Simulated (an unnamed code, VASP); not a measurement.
**Cross-check of V2CF2 between VASP and the unnamed code**

Aim: how closely do two programs agree when they are given the same cell, functional and k mesh? The cell is taken from a series of runs on this material, whose earlier steps may have relaxed, scaled, displaced or heated it; both programs get it as it stands.

Main program and level: unnamed code; plane waves, with VASP 6.6.1 beside it; LDA.

## 1. Set-up

The cell holds 5 atoms: 1 C, 2 V and 2 F. Its edges and angles: a = 2.919 Å, b = 2.919 Å, c = 33.200 Å, α = 90.0°, β = 90.0°, γ = 120.0°. Vacuum lies along c.

## 2. The unnamed code: zone-centre phonons, LDA

The unnamed code runs on its default PAW (the set named soft_2) files.

Second derivatives magnify differences that forces hide, and they need a tight electronic threshold.

The input, input.yaml:

```yaml
crystal:
  lattice:
    - [2.9185678162, 0.0, 0.0]
    - [-1.4592839081, 2.5275538715, 0.0]
    - [0.0, 0.0, 33.2]
  atoms:
    - { symbol: C, position: [0.0, 0.0, 0.3012048193] }
    - { symbol: V, position: [0.3333333333, 0.6666666667, 0.331693395] }
    - { symbol: V, position: [0.6666666667, 0.3333333333, 0.2707162435] }
    - { symbol: F, position: [0.6666666667, 0.3333333333, 0.3692273842] }
    - { symbol: F, position: [0.3333333333, 0.6666666667, 0.2331822543] }
  periodic: [true, true, false]
kpoints:
  mp_grid: { grid: [18, 18, 1] }
hamiltonian:
  xc: lda
scf:
  occupations: { method: methfessel_paxton, width: 0.15 }
output:
  eigenvalues: true
phonons:
  method: dfpt
```

Command:

```sh
$ dft run input.yaml --threads 8 --pin off --max-ram 14336MiB --backend cpu --events-out ev --progress --plain --runs-dir out
```

Numbers of over 12 decimals in the logs are rounded to 6 here.

Log:

```text
Warning: crystal.symmetry: narrowed to the stabiliser of the run's FFT grids — unitary ops 12 → 6. A phonons.method: dfpt run fills in the rows of the dynamical matrix that it does not solve by its symmetry operations, which is exact only for operations that map its FFT grids onto themselves: filled in by any other, the frequencies could depend on the order in which like atoms are typed, or, by more than the grids' own error, on where the crystal sits among the grids' points. Excluded: 6 operations. The run can therefore solve more perturbations, solve them on more k-points, or both, and cost more. [rest of the remark cut]
Engine: dft, aarch64-unknown-linux-gnu
Pseudopotentials: kind: paw
Pseudopotential: C, paw, valence charge 4, recommended cutoff 420 eV (normal), C.paw
Pseudopotential: V, paw, valence charge 13, recommended cutoff 420 eV (normal), V.paw
Pseudopotential: F, paw, valence charge 7, recommended cutoff 420 eV (normal), F.paw
Functional definition: SPW92
  exchange = slater_x
  correlation = pw_c
Crystal: 5 atoms, lattice volume = 244.911 Å³
Basis set: ecut = 420 eV, 4731 PW (Γ), exchange–correlation on 40×40×450 points (8 copies of the dense FFT grid, shifted against one another)
Bands: 27, of which v1, the nominal top of the filled ones, is band 22 counted from 1 (21 counted from 0)
Symmetry: 12 space group operations
k-points: 91 of 324 (irreducible under 2 space group operations, time reversal used)
Non-local potential: C, projectors of the file, l = 0: 2, l = 1: 2, l = 2: 1
Non-local potential: V, projectors of the file, l = 0: 3, l = 1: 2, l = 2: 3, l = 3: 1
Non-local potential: F, projectors of the file, l = 0: 2, l = 1: 2, l = 2: 1
PAW form: soft (Blöchl's): semilocal exchange-correlation on the pseudo side does not see the compensation charge
PAW frozen core: C, regenerated for the run's functional, and the local potential with it (the file was generated under x = pbe(κ = 0.804, μ = 0.219515), c = pbe(β = 0.066725))
PAW frozen core: V, regenerated for the run's functional, and the local potential with it (the file was generated under x = pbe(κ = 0.804, μ = 0.219515), c = pbe(β = 0.066725))
PAW frozen core: F, regenerated for the run's functional, and the local potential with it (the file was generated under x = pbe(κ = 0.804, μ = 0.219515), c = pbe(β = 0.066725))
PAW one-centre angular grid: C, 110 points (default); XC on 64 Gauss nodes
PAW one-centre angular grid: V, 590 points (default); XC on 64 Gauss nodes
PAW one-centre angular grid: F, 110 points (default); XC on 64 Gauss nodes
Initial density: superposition of atomic densities (neutral atoms: chi_scale 0, normalization atom), corrected by the library's trained network
Initial wavefunctions: pseudopotential atomic-orbital guess
Functional: x = slater, c = lda
SCF iter   1: F=—  HF=-7554.455112 eV  |F-HF|=—  |Δ(HF+E_count)|=         —  Δρ=9.02e-3  dr2=1.56e-1  ethr=1.77e-3  ⟨swp⟩=12.0  Hψ=39363  notcnv=0
automatic band count: the SCF goes on with 32 bands, as 27 were too few: they end inside the smearing window of the response
preconditioner: auto → LDOS  [metal: Δε(μ)=0.035 eV  Ē_g=11.776 eV  σ=0.150 eV  W_gap=0.19  n_scr=20 (ndim 8)  ℏωp=12.6 eV  f_vac=0.787  D(μ)=1.97/eV (n_scr^D=12)  β→1.0]
SCF iter   2: F=—  HF=-7554.443850 eV  |F-HF|=—  |Δ(HF+E_count)|=   1.13e-2  S|Δr|=    0.00e0  Δρ=7.77e-3  dr2=8.21e-2  ethr=3.54e-4  ⟨swp⟩=3.4  Hψ=7668  notcnv=0  defer=198
SCF iter   3: F=—  HF=-7554.419991 eV  |F-HF|=—  |Δ(HF+E_count)|=   2.39e-2  S|Δr|=    0.00e0  Δρ=1.17e-3  dr2=2.13e-3  ethr=1.87e-4  ⟨swp⟩=3.0  Hψ=5490  notcnv=0  defer=198
SCF iter   4: F=—  HF=-7554.419467 eV  |F-HF|=—  |Δ(HF+E_count)|=   5.24e-4  S|Δr|=    0.00e0  Δρ=1.89e-4  dr2=9.15e-5  ethr=4.85e-6  ⟨swp⟩=4.0  Hψ=6156  notcnv=0  defer=198
SCF iter   5: F=—  HF=-7554.419478 eV  |F-HF|=—  |Δ(HF+E_count)|=   1.05e-5  S|Δr|=    0.00e0  Δρ=5.67e-5  dr2=5.03e-6  ethr=2.08e-7  ⟨swp⟩=3.1  Hψ=5436  notcnv=0  defer=198
SCF iter   6: F=—  HF=-7554.419493 eV  |F-HF|=—  |Δ(HF+E_count)|=   1.58e-5  S|Δr|=    0.00e0  Δρ=1.27e-5  dr2=2.62e-7  ethr=1.14e-8  ⟨swp⟩=3.6  Hψ=5899  notcnv=0  defer=198
SCF iter   7: F=—  HF=-7554.419486 eV  |F-HF|=—  |Δ(HF+E_count)|=   7.22e-6  S|Δr|=    0.00e0  Δρ=3.32e-6  dr2=1.10e-8  ethr=5.95e-10  ⟨swp⟩=3.4  Hψ=5783  notcnv=0  defer=174
SCF iter   8: F=—  HF=-7554.419486 eV  |F-HF|=—  |Δ(HF+E_count)|=   3.04e-7  S|Δr|=    0.00e0  Δρ=7.23e-7  dr2=4.72e-10  ethr=2.49e-11  ⟨swp⟩=4.2  Hψ=6657  notcnv=0  defer=173
SCF iter   9: F=—  HF=-7554.419486 eV  |F-HF|=—  |Δ(HF+E_count)|=   4.71e-8  S|Δr|=    0.00e0  Δρ=1.43e-7  dr2=2.26e-11  ethr=1.07e-12  ⟨swp⟩=3.7  Hψ=5447  notcnv=0  defer=173
SCF iter  10: F=-7554.419486 eV  HF=-7554.419486 eV  |F-HF|=1.16e-10  |Δ(HF+E_count)|=  7.82e-10  S|Δr|=    0.00e0  Δρ=2.44e-8  dr2=7.46e-13  ethr=1.00e-12  ⟨swp⟩=23.9  Hψ=22207  notcnv=0
SCF 1 converged in 10 iterations: F = -7554.419486 eV  dr2 = 7.46e-13
  greatest PAW one-centre occupation: 1.000 electrons in one spin orbital (limit 2), on the V atom at site 2 (counted from 0), in its partial waves of l = 0
DFPT response loops at Γ: preconditioner auto → none (partly filled bands, converged f_vac=0.788); β = 0.50; Broyden in place of MSR1
SCF converged after 10 iterations
Stability not checked: this state was not tested for a lower state beside it, because cold or Methfessel-Paxton smearing, or corrected tetrahedra, fill the levels in a way that the test cannot read (fill_not_monotonic; see scf.lower_state_search)
Free energy (F): -7554.419486 eV
Harris-Foulkes:  -7554.419486 eV  (|F-HF|=1.16e-10)
Internal energy: -7554.418530 eV  (E = F + TS)
E sigma→0 (E₀):  -7554.419247 eV
Entropy (-TS):   -0.000957 eV (-0.191 meV/atom)
Fermi energy:    -5.274387 eV
--- Per-component energies (eV) ---
  E_band       = -1200.034498
  E_kinetic    = 1179.886127
  E_local      = -157755.626991  (includes V_loc(G=0)·N_el)
  E_nonlocal   = 96.789735
  E_hartree    = 78205.733766
  E_xc         = -465.034180
  E_vxc        = -594.520703  (∫ρ·V_xc dr)
  E_paw        = -2589.526163  (= ΣΔE_a)
  E_vpaw       = -538.034689  (= ΣTr[D̂ρ^β])
  E_aug_tail   = 0.004426  (compensation charges beyond the density's cutoff)
  E_ewald      = 73772.373114
  E_core_change = 0.981636  (= ΣΔE_core)
  E_smearing   = -0.000957  (= −TS)
  E_closure    = 0.000000  (closes the sum)
  Σ components = -7554.419486   (vs F -7554.419486, Δ=0.00e0)
--- Band table (eV; the first three rows and the last of 91) ---
  k-point 0: bands = [... 18 lower, -9.1569, -9.1569, -6.7113, -6.7113, -5.8765, -4.7455, -4.7455, -4.4970, ... 6 higher]
  k-point 1: bands = [... 18 lower, -9.2825, -9.1961, -6.7426, -6.6474, -5.8622, -4.7690, -4.7340, -4.5077, ... 6 higher]
  k-point 2: bands = [... 18 lower, -9.5938, -9.2931, -6.8617, -6.4712, -5.7997, -4.8107, -4.6989, -4.5221, ... 6 higher]
  k-point 90: bands = [... 18 lower, -10.3961, -9.6878, -6.6302, -6.0997, -4.6372, -4.4527, -4.1707, -3.8864, ... 6 higher]
  ° read free of the cell's end (the report's vacuum.weakly_bound_levels)
--- Phonons (Γ-DFPT): 10 representative perturbations + reference, on 91 of 324 k-points (Σ response iterations 50) ---
  ASR residual: 5.775e-5 → 0.000e0 eV/Å²; symmetrization residual: 1.015e-5 eV/Å²
  The last average, over the group as it would stand without the narrowing to the FFT grids, took up to 3.855e-6 eV/Å² of the zone centre's force constants
  ASR residual per site (eV/Å²): 1.35e-5 5.78e-5 5.65e-5 1.57e-5 2.38e-5
  Γ frequencies (cm⁻¹): 0.00 0.00 0.00 219.39 219.39 250.19 250.19 304.42 304.42 306.80 476.34 557.62 675.18 815.97 815.97
  non-analytic LO–TO correction: not included (Born effective charges unavailable; polar crystals: no LO–TO splitting at Γ)
```

It took 2.1 min on 8 threads of Arm Neoverse V1, shared host; peak memory 2.3 GiB.

## 3. VASP: zone-centre phonons, LDA

The same cell, functional (in two slightly different forms), mesh and smearing now go to VASP, with its own data sets.

Lines of VASP's logs that name or quote its potential files are left out.

The input, INCAR:

```
SYSTEM = V2CF2
PREC = Accurate
ENCUT = 600
EDIFF = 1E-08
NELM = 120
ISMEAR = 1
SIGMA = 0.15
LREAL = .FALSE.
ALGO = Normal
GGA = PW92
NBANDS = 28
LASPH = .TRUE.
LORBIT = 11
LWAVE = .FALSE.
LCHARG = .FALSE.
ISIF = 2
LDIPOL = .TRUE.
IDIPOL = 3
DIPOL = 0.5 0.5 0.301
LVHAR = .TRUE.
IBRION = 8
GGA_COMPAT = .FALSE.
NELMDL = -8
KPAR = 2
```

The input, POSCAR:

```
V2CF2
1.0
    2.9185678162      0.0000000000      0.0000000000
   -1.4592839081      2.5275538715      0.0000000000
    0.0000000000      0.0000000000     33.2000000000
C V F
1 2 2
Direct
    0.0000000000      0.0000000000      0.3012048193
    0.3333333333      0.6666666667      0.3316933950
    0.6666666667      0.3333333333      0.2707162436
    0.6666666667      0.3333333333      0.3692273842
    0.3333333333      0.6666666667      0.2331822544
```

The input, KPOINTS:

```
Automatic mesh
0
Gamma
18 18 1
0 0 0
```

PAW data sets: C, V_sv and F (LDA family, release 64).

Command:

```sh
$ mpirun -np 2 vasp_std
```

Log:

```text
[banner, memory and clock lines left out]
running    2 mpi-ranks, on    1 nodes
 distrk:  each k-point on    1 cores,    2 groups
 distr:  one band on    1 cores,    1 groups

 POSCAR found type information on POSCAR C V F
 POSCAR found :  3 types and       5 ions
|                                                                             |
|               ----> ADVICE to this user running VASP <----                  |
|                                                                             |
|     You enforced a specific xc type in the INCAR file but a different       |
|     [... a line on the potential file left out ...]
|     I HOPE YOU KNOW WHAT YOU ARE DOING!                                     |
|                                                                             |

 LDA part: xc-table for (Slater(with rela. corr.)+PW92), standard interpolation
 POSCAR, INCAR and KPOINTS ok, starting setup
 FFT: planning ... GRIDC
 FFT: planning ... GRID_SOFT
 FFT: planning ... GRID
 WAVECAR not read
 entering main loop
       N       E                     dE             d eps       ncg     rms          rms(c)
DAV:   1     0.519246827080E+03    0.51925E+03   -0.26152E+04  2696   0.146E+03
DAV:   2     0.924075563162E-01   -0.51915E+03   -0.50744E+03  2484   0.415E+02
DAV:   3    -0.523714083437E+02   -0.52464E+02   -0.51822E+02  2348   0.134E+02
[... 6 lines left out ...]
DAV:  10    -0.435336178692E+02    0.74072E+00   -0.11963E+01  2516   0.356E+01    0.109E+01
DAV:  11    -0.432808405991E+02    0.25278E+00   -0.10178E+00  2280   0.864E+00    0.555E-01
DAV:  12    -0.432809542925E+02   -0.11369E-03   -0.65523E-02  2420   0.182E+00    0.417E-01
DAV:  13    -0.432792834276E+02    0.16709E-02   -0.31941E-03  2404   0.530E-01    0.220E-01
DAV:  14    -0.432783401325E+02    0.94330E-03   -0.13137E-03  2296   0.269E-01    0.754E-02
[...]
DAV:  24    -0.432802385467E+02   -0.46903E-05   -0.26109E-07  2236   0.280E-03    0.572E-04
DAV:  25    -0.432802401716E+02   -0.16249E-05   -0.27381E-08  1964   0.930E-04    0.152E-04
DAV:  26    -0.432802411347E+02   -0.96312E-06   -0.15092E-08  1716   0.653E-04    0.291E-04
DAV:  27    -0.432802413558E+02   -0.22107E-06   -0.17996E-09  1460   0.294E-04    0.530E-05
DAV:  28    -0.432802414725E+02   -0.11675E-06   -0.17070E-09  1388   0.245E-04    0.821E-05
DAV:  29    -0.432802414931E+02   -0.20626E-07    0.59217E-11  1212   0.160E-04    0.198E-05
DAV:  30    -0.432802415075E+02   -0.14353E-07    0.23540E-10  1148   0.820E-05    0.311E-05
DAV:  31    -0.432802415133E+02   -0.57789E-08    0.37994E-10  1036   0.470E-05
   1 F= -.43280242E+02 E0= -.43279922E+02  d E =-.957698E-03
 Linear response reoptimize wavefunctions to high precision
DAV:   1    -0.432802415160E+02   -0.27076E-08    0.41331E-10  1036   0.285E-05
DAV:   2    -0.432802415160E+02   -0.72760E-11    0.42206E-10  1036   0.118E-05
 Linear response DOF=           6
 Linear response progress:
  Degree of freedom:   1/  6
       N       E                     dE             d eps       ncg     rms          rms(c)
RMM:   1    -0.130649055517E+00   -0.13065E+00   -0.76129E-03 10565   0.215E+00
RMM:   2    -0.119926814399E+00    0.10722E-01   -0.15153E-02  7598   0.588E-01    0.321E-01
RMM:   3    -0.120117333295E+00   -0.19052E-03   -0.21061E-03  7903   0.219E-01    0.167E-01
RMM:   4    -0.121182286936E+00   -0.10650E-02   -0.13308E-03  8586   0.171E-01    0.268E-02
RMM:   5    -0.121089069686E+00    0.93217E-04   -0.70395E-05  8616   0.451E-02    0.813E-03
[...]
RMM:   7    -0.142998631489E+00   -0.49705E-05   -0.51871E-05  3489   0.288E-02    0.136E-02
RMM:   8    -0.142936584684E+00    0.62047E-04   -0.13278E-05  3285   0.166E-02    0.510E-03
RMM:   9    -0.142951293175E+00   -0.14708E-04   -0.41920E-06  3724   0.615E-03    0.105E-03
RMM:  10    -0.142974422016E+00   -0.23129E-04   -0.18944E-06  3352   0.336E-03    0.163E-03
RMM:  11    -0.142987668965E+00   -0.13247E-04   -0.12477E-06  3356   0.236E-03    0.597E-04
RMM:  12    -0.142997844395E+00   -0.10175E-04   -0.47425E-07  3398   0.143E-03    0.400E-04
RMM:  13    -0.143002084232E+00   -0.42398E-05   -0.14058E-07  3677   0.702E-04    0.130E-04
RMM:  14    -0.143004568885E+00   -0.24847E-05   -0.22864E-07  3384   0.494E-04    0.841E-05
RMM:  15    -0.143005810549E+00   -0.12417E-05   -0.38221E-09  3398   0.325E-04    0.107E-04
RMM:  16    -0.143006894103E+00   -0.10836E-05    0.12323E-08  3731   0.337E-04    0.353E-05
RMM:  17    -0.143006895015E+00   -0.91202E-09   -0.68542E-08  3339   0.849E-05    0.153E-05
 first order change of Fermi-energy   0.10260E+00
 force on displaced ion       1 direction 3 :   0.000  -0.000  -6.995
 Linear response progress:
  Degree of freedom:   3/  6
       N       E                     dE             d eps       ncg     rms          rms(c)
[...]
RMM:  16    -0.936264842258E+00   -0.81903E-08   -0.20876E-07 17662   0.309E-05    0.175E-06
RMM:  17    -0.936264842674E+00   -0.41596E-09   -0.12779E-07 13343   0.215E-05    0.231E-06
RMM:  18    -0.936264848011E+00   -0.53376E-08   -0.96328E-08 12319   0.161E-05    0.366E-06
 first order change of Fermi-energy  -0.17156E-03
 force on displaced ion       2 direction 1 : -15.296  -0.000  -0.001
 Linear response progress:
  Degree of freedom:   4/  6
       N       E                     dE             d eps       ncg     rms          rms(c)
RMM:   1    -0.126167586633E+01   -0.12617E+01   -0.16244E+01  2516   0.673E+01
RMM:   2    -0.121636881535E+01    0.45307E-01   -0.46276E-01  2986   0.502E+00    0.298E+00
RMM:   3    -0.518994482962E+01   -0.39736E+01   -0.32182E+00  4052   0.891E+00    0.233E+01
[... 8 lines left out ...]
RMM:  12    -0.112055485623E+01   -0.12236E-03   -0.38795E-05  3907   0.117E-02    0.349E-03
RMM:  13    -0.112074217864E+01   -0.18732E-03   -0.65809E-05  3434   0.109E-02    0.243E-03
RMM:  14    -0.112078905795E+01   -0.46879E-04   -0.21498E-05  3614   0.463E-03    0.193E-03
[...]
RMM:  20    -0.112093509543E+01   -0.20685E-06   -0.89695E-08  3498   0.319E-04    0.102E-04
RMM:  21    -0.112093460763E+01    0.48780E-06   -0.16753E-07  3817   0.175E-04    0.686E-05
RMM:  22    -0.112093336716E+01    0.12405E-05   -0.47272E-09  3387   0.154E-04    0.143E-05
RMM:  23    -0.112093214256E+01    0.12246E-05   -0.60901E-08  3537   0.117E-04    0.108E-05
RMM:  24    -0.112093164670E+01    0.49587E-06   -0.10130E-08  3478   0.515E-05    0.409E-06
RMM:  25    -0.112093136841E+01    0.27829E-06   -0.70899E-09  3675   0.355E-05    0.259E-06
RMM:  26    -0.112093125991E+01    0.10850E-06    0.72011E-09  3498   0.198E-05    0.252E-06
RMM:  27    -0.112093125535E+01    0.45670E-08   -0.12858E-08  3363   0.102E-05    0.736E-07
 first order change of Fermi-energy   0.54156E+01
 force on displaced ion       2 direction 3 :  -0.000  -0.000 -56.725
 Linear response progress:
  Degree of freedom:   5/  6
       N       E                     dE             d eps       ncg     rms          rms(c)
RMM:   1    -0.519641807067E+00   -0.51964E+00    0.60677E-01 18860   0.353E+00
RMM:   2    -0.509360476542E+00    0.10281E-01   -0.17842E-02 13331   0.763E-01    0.141E-01
RMM:   3    -0.510728956695E+00   -0.13685E-02   -0.33545E-03 16556   0.208E-01    0.776E-02
RMM:   4    -0.511817916550E+00   -0.10890E-02   -0.30723E-04 15655   0.770E-02    0.196E-02
RMM:   5    -0.512083015952E+00   -0.26510E-03   -0.35758E-05 16827   0.261E-02    0.526E-03
RMM:   6    -0.512016237301E+00    0.66779E-04   -0.38650E-06 15501   0.958E-03    0.545E-03
RMM:   7    -0.512014762511E+00    0.14748E-05   -0.60367E-07 14720   0.425E-03    0.126E-03
RMM:   8    -0.512017856716E+00   -0.30942E-05   -0.12317E-07 16719   0.150E-03    0.270E-04
RMM:   9    -0.512020074157E+00   -0.22174E-05   -0.21483E-08 16850   0.536E-04    0.184E-04
RMM:  10    -0.512020747718E+00   -0.67356E-06    0.48995E-10 16675   0.213E-04    0.455E-05
RMM:  11    -0.512021082712E+00   -0.33499E-06    0.24444E-09 16189   0.903E-05    0.960E-06
RMM:  12    -0.512021127241E+00   -0.44529E-07    0.60216E-10 17642   0.369E-05    0.479E-06
RMM:  13    -0.512021121381E+00    0.58607E-08    0.32589E-10 16292   0.145E-05    0.187E-06
 first order change of Fermi-energy   0.88010E-04
 force on displaced ion       4 direction 1 :  -3.755   0.001   0.000
 Linear response progress:
  Degree of freedom:   6/  6
       N       E                     dE             d eps       ncg     rms          rms(c)
RMM:   1    -0.768593025139E+00   -0.76859E+00   -0.25870E-01  6170   0.570E+00
RMM:   2    -0.574022254374E+00    0.19457E+00   -0.46836E-02  3031   0.217E+00    0.156E+00
RMM:   3    -0.159089820602E+01   -0.10169E+01   -0.59631E-01  4353   0.482E+00    0.119E+01
[... 8 lines left out ...]
RMM:  12    -0.558223971032E+00   -0.12316E-04    0.59750E-07  3378   0.294E-03    0.794E-04
RMM:  13    -0.558234094109E+00   -0.10123E-04    0.43411E-07  3468   0.265E-03    0.274E-04
RMM:  14    -0.558236813236E+00   -0.27191E-05   -0.24557E-07  3608   0.956E-04    0.192E-04
[...]
RMM:  18    -0.558236434190E+00    0.64947E-06   -0.18823E-07  3618   0.206E-04    0.215E-05
RMM:  19    -0.558235923825E+00    0.51037E-06   -0.20441E-07  3538   0.115E-04    0.100E-05
RMM:  20    -0.558235319089E+00    0.60474E-06    0.20809E-08  3553   0.103E-04    0.118E-05
RMM:  21    -0.558235070933E+00    0.24816E-06    0.10281E-07  3620   0.316E-05    0.654E-06
RMM:  22    -0.558234865279E+00    0.20565E-06    0.15553E-08  3453   0.267E-05    0.148E-06
RMM:  23    -0.558234781669E+00    0.83610E-07    0.26300E-08  3245   0.120E-05    0.151E-06
RMM:  24    -0.558234747600E+00    0.34069E-07    0.53718E-09  3047   0.562E-06    0.534E-07
RMM:  25    -0.558234740840E+00    0.67601E-08   -0.27846E-09  2802   0.260E-06    0.306E-07
 first order change of Fermi-energy  -0.32137E+01
 force on displaced ion       4 direction 3 :  -0.000  -0.000  -8.885
 Linear response finished
```

## A fault in the set-up: the dipole correction in a response run

The input of VASP's phonon run in step 3 combines linear response (IBRION = 8) with the dipole correction (LDIPOL). VASP doesn't warn of that, but in this version the combination can spoil the modes that move atoms along the normal. The modes show it: a free slab can be moved in any direction at no cost, so three of them must be zero, yet only two lie within 10 cm⁻¹ of zero.

The rerun leaves the dipole correction out. Changes to INCAR:

```diff
-LDIPOL = .TRUE.
-IDIPOL = 3
-DIPOL = 0.5 0.5 0.301
-LVHAR = .TRUE.
-KPAR = 2
+KPAR = 8
```

KPAR shares the k points among the ranks. The runs of the test:

| run | LDIPOL |
| --- | --- |
| first run | on |
| rerun | off |
| finite displacements | on |

The modes in cm⁻¹, with imaginary ones negative and each column sorted, so that a row need not be the same vibration throughout:

| no. | first run | rerun | finite displacements | unnamed code, unchanged |
| --- | --- | --- | --- | --- |
| 1 | -577.9 | -0.6 | -0.2 | 0.0 |
| 2 | -0.3 | -0.3 | -0.2 | 0.0 |
| 3 | -0.3 | -0.3 | -0.2 | 0.0 |
| 4 | 221.3 | 221.3 | 220.7 | 219.4 |
| 5 | 221.3 | 221.3 | 220.7 | 219.4 |
| 6 | 255.1 | 255.1 | 254.7 | 250.2 |
| 7 | 255.1 | 255.1 | 254.7 | 250.2 |
| 8 | 308.3 | 308.2 | 308.5 | 304.4 |
| 9 | 308.3 | 308.2 | 308.5 | 304.4 |
| 10 | 315.7 | 309.6 | 308.6 | 306.8 |
| 11 | 505.6 | 492.8 | 478.6 | 476.3 |
| 12 | 559.9 | 560.0 | 559.6 | 557.6 |
| 13 | 820.3 | 675.4 | 677.9 | 675.2 |
| 14 | 820.3 | 820.3 | 820.2 | 816.0 |
| 15 | 826.7 | 820.3 | 820.2 | 816.0 |

Finite displacements (IBRION = 6) are an independent check, and do work with the dipole correction. Row by row, the rerun and that check differ most at no. 11 (492.8 against 478.6 cm⁻¹). Where the two methods differ, the frequency stays in doubt. The first run was on 2 MPI ranks of Intel Xeon Platinum 8375C at 2.90GHz (Ice Lake), shared host. The new runs used another build of VASP 6.6.1, on 8 MPI ranks of AMD EPYC (Zen 3) in a virtual machine, shared host.

Row by row, the first run and the rerun differ most at no. 1 (-577.9 against -0.6 cm⁻¹), no. 11 (505.6 against 492.8 cm⁻¹) and no. 13 (820.3 against 675.4 cm⁻¹). Row by row, the rerun and the unnamed code differ most at no. 11 (492.8 against 476.3 cm⁻¹). These values supersede the first ones. Other numbers and conclusions above still rest on the first settings, and may be off too.

(Continued in part 2 of 2.)

[Lines on the potential files, build, host, timing and source positions are cut from VASP's logs without a mark.]

[Logs are printed without paths, hosts, clocks, repeated set-up lines and the standing remarks that a program may print on its own settings, such as how far it seeks lower states.]

[Hosts, paths, dates, database ids (printed as entryN), source tags and the programs' standing remarks are cut or masked in the printed files.]

[VASP runs that did not converge can be left out without a line of their own.]
